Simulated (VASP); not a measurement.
Here is a VASP 6.6.1 calculation.

File POSCAR:

```
TePb
1.0
    0.0000000000      3.2678555508      3.2678555508
    3.2678555508      0.0000000000      3.2678555508
    3.2678555508      3.2678555508      0.0000000000
Te Pb
1 1
Direct
    0.5000000000      0.5000000000      0.5000000000
    0.0000000000      0.0000000000      0.0000000000
```

File INCAR.step1:

```
  ALGO = Normal
  EDIFF = 1E-8
  ENCUT = 500
  GGA = PS
  ISMEAR = 0
  LASPH = True
  LCHARG = False
  LREAL = False
  LWAVE = True
  NELM = 80
  PREC = Accurate
  SIGMA = 0.01
```

File INCAR.step2:

```
  ALGO = Exact
  EDIFF = 1E-8
  ENCUT = 500
  GGA = PS
  ISMEAR = 0
  ISTART = 1
  LASPH = True
  LCHARG = False
  LOPTICS = True
  LREAL = False
  LWAVE = True
  NBANDS = 41
  NELM = 1
  PREC = Accurate
  SIGMA = 0.01
```

INCAR.step3

```
  ALGO = EVGW0
  EDIFF = 1E-8
  ENCUT = 500
  ENCUTGW = 60
  GGA = PS
  ISMEAR = 0
  ISTART = 1
  LASPH = True
  LCHARG = False
  LREAL = False
  LWAVE = False
  NBANDS = 41
  NBANDSGW = 19
  NELMGW = 1
  NOMEGA = 48
  PREC = Accurate
  PRECFOCK = Fast
  SIGMA = 0.01
```

KPOINTS

```
k-points
0
Gamma
  2 2 2
```

Potentials or basis: VASP PAW PBE potentials, release 64 (Te_GW, Pb_d_GW).

Run with:

```sh
$ cat potpaw_PBE.64/Te_GW/POTCAR potpaw_PBE.64/Pb_d_GW/POTCAR > POTCAR
$ cp INCAR.step1 INCAR
$ mpirun -np 1 vasp_std > vasp.out
$ cp INCAR.step2 INCAR
$ mpirun -np 1 vasp_std > vasp.out
$ cp INCAR.step3 INCAR
$ mpirun -np 1 vasp_std > vasp.out
```

Task: Estimate the quasiparticle gap.

Result: 1.19 eV.

Task: Estimate the least direct quasiparticle gap.

Result: 1.19 eV.

Task: What does it give for the band gap on the k mesh, mean-field level?

Result: 0.57 eV, direct.

Caveat: the k points lie up to 0.83 Å⁻¹ apart; screening cutoff and mesh are small and nothing is extrapolated, so the quasiparticle values aren't converged; spin-orbit coupling is left out, which moves the levels of the heavy elements. A k mesh can miss the band edges.

The VASP run behind this (2 atoms in its input) took 1.9 min of wall time on one MPI rank of Intel Xeon 8259CL. The host was shared, so the time is rough.

Follow-up:

There is a warning in the output of the VASP run above:

```
Automatic setting of frequency mesh for GW failed. Frequency mesh
properly not suitable for determining QP energies. Consider
increasing number of kpoints.
```

The frequency grid, with NOMEGA = 48 and OMEGAMAX left to VASP, is too coarse for a Kohn–Sham gap of 0.57 eV. The warning speaks of k-points, but it appears when OMEGAMAX/NOMEGA is more than about half the Kohn–Sham gap, and a denser frequency grid ends it on the same k mesh.

So the calculation was run again with these lines in the INCAR, and nothing else changed:

```
NOMEGA = 128
OMEGAMAX = 30
```

The warning no longer appears. A third run, with NOMEGA = 224, tests whether that is enough.

|  | first run | second run | third run |
| --- | --- | --- | --- |
| quasiparticle gap (eV) | 1.19 | 0.86 | 0.86 |

The coarse grid made the gap 0.33 eV too wide. Refining further doesn't move it, so about 0.86 eV is the value to keep from these settings. The k mesh, the bands and the response cutoff are unchanged, so this says nothing about their convergence.

All runs used VASP 6.6.1, the later ones in a build with local bug fixes that don't change this comparison. The second took 63 s on one core of an Intel Xeon Platinum 8375C, on a shared host.
